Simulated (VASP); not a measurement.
# CdTe (P6_3mc) in VASP: notebook, part 3 of 3

VASP 6.6.1. The steps go on from the part before.

### Step 6. G0W0 quasiparticle levels, LDA

POSCAR reads:

```
CdTe
1.0
    4.6332671542      0.0000000000      0.0000000000
   -2.3166335771      4.0125270580      0.0000000000
    0.0000000000      0.0000000000      7.6024321800
Te Cd
2 2
Direct
    0.6666666667      0.3333333333      0.8746354400
    0.3333333333      0.6666666667      0.3746354400
    0.6666666667      0.3333333333      0.5003645600
    0.3333333333      0.6666666667      0.0003645600
```

INCAR.step1 reads:

```
PREC = Accurate ; ENCUT = 500
EDIFF = 1E-8 ; ISMEAR = 0
SIGMA = 0.01 ; LREAL = F
LASPH = T ; NELM = 100
ALGO = Fast ; LWAVE = T
LCHARG = F ; KPAR = 4
```

INCAR.step2 reads:

```
PREC = Accurate ; ENCUT = 500
EDIFF = 1E-8 ; ISMEAR = 0
SIGMA = 0.01 ; LREAL = F
LASPH = T ; NELM = 1
ALGO = Exact ; LWAVE = T
LCHARG = F ; NBANDS = 438
LOPTICS = T ; ISTART = 1
KPAR = 4
```

INCAR.step3 reads:

```
PREC = Accurate ; ENCUT = 500
EDIFF = 1E-8 ; ISMEAR = 0
SIGMA = 0.01 ; LREAL = F
LASPH = T ; ALGO = EVGW0
LWAVE = F ; LCHARG = F
NELMGW = 1 ; NBANDS = 438
ENCUTGW = 120 ; NOMEGA = 50
PRECFOCK = Fast ; ISTART = 1
NBANDSGW = 26 ; KPAR = 4
```

KPOINTS reads:

```
regular mesh
0
Gamma
  4 4 2
```

Potentials or basis: VASP PAW LDA potentials, release 64 (Te_GW, Cd_GW).

Command:

```bash
$ cat potpaw_LDA.64/Te_GW/POTCAR potpaw_LDA.64/Cd_GW/POTCAR > POTCAR
$ cp INCAR.step1 INCAR
$ mpirun -np 4 vasp_std > vasp.out
$ cp INCAR.step2 INCAR
$ mpirun -np 4 vasp_std > vasp.out
$ cp INCAR.step3 INCAR
$ mpirun -np 4 vasp_std > vasp.out
```

OUTCAR:

```text
PREC = Accurate
   ENCUT = 500
   EDIFF = 1E-8
   ISMEAR = 0
   LREAL = F
   LASPH = T
   NELMGW = 1
   ENCUTGW = 120
   PRECFOCK = Fast
   ISTART = 1

 ion  position               nearest neighbor table
   1  0.667  0.333  0.875-   4 2.84   4 2.84   4 2.84   3 2.85
   2  0.333  0.667  0.375-   3 2.84   3 2.84   3 2.84   4 2.85
   3  0.667  0.333  0.500-   2 2.84   2 2.84   2 2.84   1 2.85
   4  0.333  0.667  0.000-   1 2.84   1 2.84   1 2.84   2 2.85

  LATTYP: Found a hexagonal cell.
 ALAT       =     4.6332671542
 C/A-ratio  =     1.6408361372

  Lattice vectors:

 A1 = (   4.6332671542,   0.0000000000,   0.0000000000)
 A2 = (  -2.3166335771,   4.0125270580,   0.0000000000)
 A3 = (   0.0000000000,   0.0000000000,   7.6024321800)

Analysis of symmetry for initial positions (statically):
=====================================================================
 Subroutine PRICEL returns:
 Original cell was already a primitive cell.

 Routine SETGRP: Setting up the symmetry group for a
 hexagonal supercell.

 Subroutine GETGRP returns: Found 12 space group operations
 (whereof  6 operations were pure point group operations)
[... 125 lines left out ...]
     AMIX_MAG =   1.60;   BMIX_MAG =  1.00
  volume/ion in A,a.u.               =      35.33       238.45
  Fermi-wavevector in a.u.,A,eV,Ry     =   1.037743  1.961049 14.652250  1.076910
  Thomas-Fermi vector in A             =   2.172195
   LORBIT       =      0    0 simple, 1 ext, 2 COOP (PROOUT), +10 PAW based schemes
   GGA     = CA    functional components
   LHFCALC =     T    Hartree Fock is set to
   PRECFOCK=fast      Normal, Fast or Accurate (Low or Medium for compatibility)
   ENCUT4O =  -1.0   cutoff for four orbital integrals eV
   NKREDX  =     1    reduce k-point grid by
   NKREDY  =     1    reduce k-point grid by
   NKREDZ  =     1    reduce k-point grid by
   AEXX    =    1.0000 exact exchange contribution
   HFSCREEN=    0.0000 screening length (either q_TF or 0.3 A-1)
   HFSCREENC=   0.0000 screening length for correlation (either q_TF or 0.3 A-1)
   ENCUTFOCK=  -1.0 apply spherical cutoff to Coloumb kernel
   IVDW    =     0    specifies the selected vdW correction
   LEPSILON=     F    determine dielectric tensor
   LRPA    =     F    only Hartree local field effects (RPA)
   LRPAFORCE           =     F    calculate RPA forces
   ENCUTGW             = 120.0    cutoff for response function in eV
   ENCUTGWSOFT         =  96.0    soft cutoff for Coulomb kernel in GW response function in eV
   ENCUTLF             =  -1.0    cutoff for local field effects
   NELMGW              =     1    number of iterations in solving QP/BSE equation
   NELMHF              =     1    number of iterations in the inner HF iteration
   NKREDLFX            =     1    NKREDLFY  =   1   NKREDLFZ  =   1
 non-spin polarized calculation
 Gauss-broadening in eV      SIGMA  =   0.01
  energy-cutoff  :      500.00
  volume of cell :      141.34
 maximum number of plane-waves:      3633
 NGX is ok and might be reduce to    36
  NGX = 18; NGY = 18; NGZ = 30
   NGX = 17   NGY = 17   NGZ = 27
 maximum number of plane-waves:       434
 NGX is ok and might be reduce to    18

 QP shifts <psi_nk| G(iteration)W_0 |psi_nk>: iteration 1
 for sc-GW calculations column KS-energies equals QP-energies in previous step
 and V_xc(KS)=  KS-energies - (<T + V_ion + V_H > + <T+V_H+V_ion>^1  + <V_x>^1)

 k-point   1 :       0.0000    0.0000    0.0000
  band No.  KS-energies  QP-energies   sigma(KS)   V_xc(KS)     V^pw_x(r,r')   Z            occupation Imag(sigma)

      1      -8.2883      -8.4445     -11.4606     -11.2047     -17.1847       0.6105       2.0000       0.4592
      2      -7.9162      -8.1894     -12.2921     -11.8590     -17.8405       0.6307       2.0000       0.3823
      3      -5.4391      -7.0478     -17.6979     -15.3036     -22.9354       0.6719       2.0000      -0.2191
      4      -5.4316      -7.0369     -17.7041     -15.3149     -22.9510       0.6719       2.0000      -0.2061
      5      -5.4316      -7.0369     -17.7041     -15.3149     -22.9510       0.6719       2.0000      -0.2061
      6      -5.3891      -7.0053     -17.7704     -15.3653     -23.0056       0.6720       2.0000      -0.2139
[... 228 lines left out ...]
     25       8.9925       9.2121      -8.3772      -8.6817      -3.8138       0.7211       0.0000      -0.2190
     26       8.9925       9.2121      -8.3772      -8.6817      -3.8138       0.7211       0.0000      -0.2190
```

It took 6.9 min on 4 MPI ranks of Intel Xeon 6975P-C (Granite Rapids), shared host; peak memory 2.8 GiB.

What came out:

| Item | Value |
| --- | --- |
| Band gap on the k mesh, mean-field level | 0.46 eV, direct |
| Quasiparticle gap | 1.22 eV |
| Least direct quasiparticle gap | 1.22 eV |

Caveat: screening cutoff and mesh are small and nothing is extrapolated, so the quasiparticle values aren't converged; spin-orbit coupling is left out, which moves the levels of the heavy elements.

### Step 7. Overview

| task | level | potentials or basis | k mesh | cutoff (eV) | smearing | GW scheme | GW iterations | cutoff of the response function | frequency points | empty bands | gap on the mesh (eV) |
| --- | --- | --- | --- | --- | --- | --- | --- | --- | --- | --- | --- |
| band structure | LDA | VASP PAW LDA potentials, release 64 (Te, Cd) | 8 × 8 × 4 | 520 | gaussian 0.02 eV | - | - | - | - | - | 0.47 |
| band structure | PBEsol | VASP PAW PBE potentials, release 64 (Te, Cd) | 8 × 8 × 4 | 520 | gaussian 0.02 eV | - | - | - | - | - | 0.59 |
| band structure | r2SCAN | VASP PAW PBE potentials, release 64 (Te, Cd) | 8 × 8 × 4 | 520 | gaussian 0.02 eV | - | - | - | - | - | 1.20 |
| band structure | TB-mBJ | VASP PAW PBE potentials, release 64 (Te, Cd) | 8 × 8 × 4 | 520 | gaussian 0.02 eV | - | - | - | - | - | 1.75 |
| G0W0 quasiparticle levels | LDA | VASP PAW LDA potentials, release 64 (Te_GW, Cd_GW) | 4 × 4 × 2 | 500 | gaussian 0.01 eV | G0W0 | 1 | 120 | 50 | 420 | - |

Alike in all rows: no spin polarisation; cell as given.

Caveats: spin-orbit coupling is left out, which moves the levels of the heavy elements; screening cutoff and mesh are small and nothing is extrapolated, so the quasiparticle values aren't converged (some runs).

Absolute energies hang on the potentials; compare differences alone.

Refining the calculation:

The output of one of the VASP runs behind these results (CdTe, GW on LDA, 4×4×2 mesh) holds a warning:

```
Automatic setting of frequency mesh for GW failed. Frequency mesh
properly not suitable for determining QP energies. Consider
increasing number of kpoints.
```

The frequency grid, with NOMEGA = 50 and OMEGAMAX left to VASP, is too coarse for a Kohn–Sham gap of 0.46 eV. The warning speaks of k-points, but it appears when OMEGAMAX/NOMEGA is more than about half the Kohn–Sham gap, and a denser frequency grid ends it on the same k mesh.

So the calculation was run again with these lines in the INCAR, and nothing else changed:

```
NOMEGA = 144
OMEGAMAX = 30
```

The warning no longer appears. A third run, with NOMEGA = 240, tests whether that is enough.

|  | first run | second run | third run |
| --- | --- | --- | --- |
| quasiparticle gap (eV) | 1.22 | 1.22 | 1.19 |

Here the coarse grid did little harm: the three gaps lie within 0.03 eV. That could only be known by checking. The k mesh, the bands and the response cutoff are unchanged, so this says nothing about their convergence.

All runs used VASP 6.6.1, the later ones in a build with local bug fixes that don't change this comparison. The second took 43 min on one core of an Intel Xeon Platinum 8375C, on a shared host.
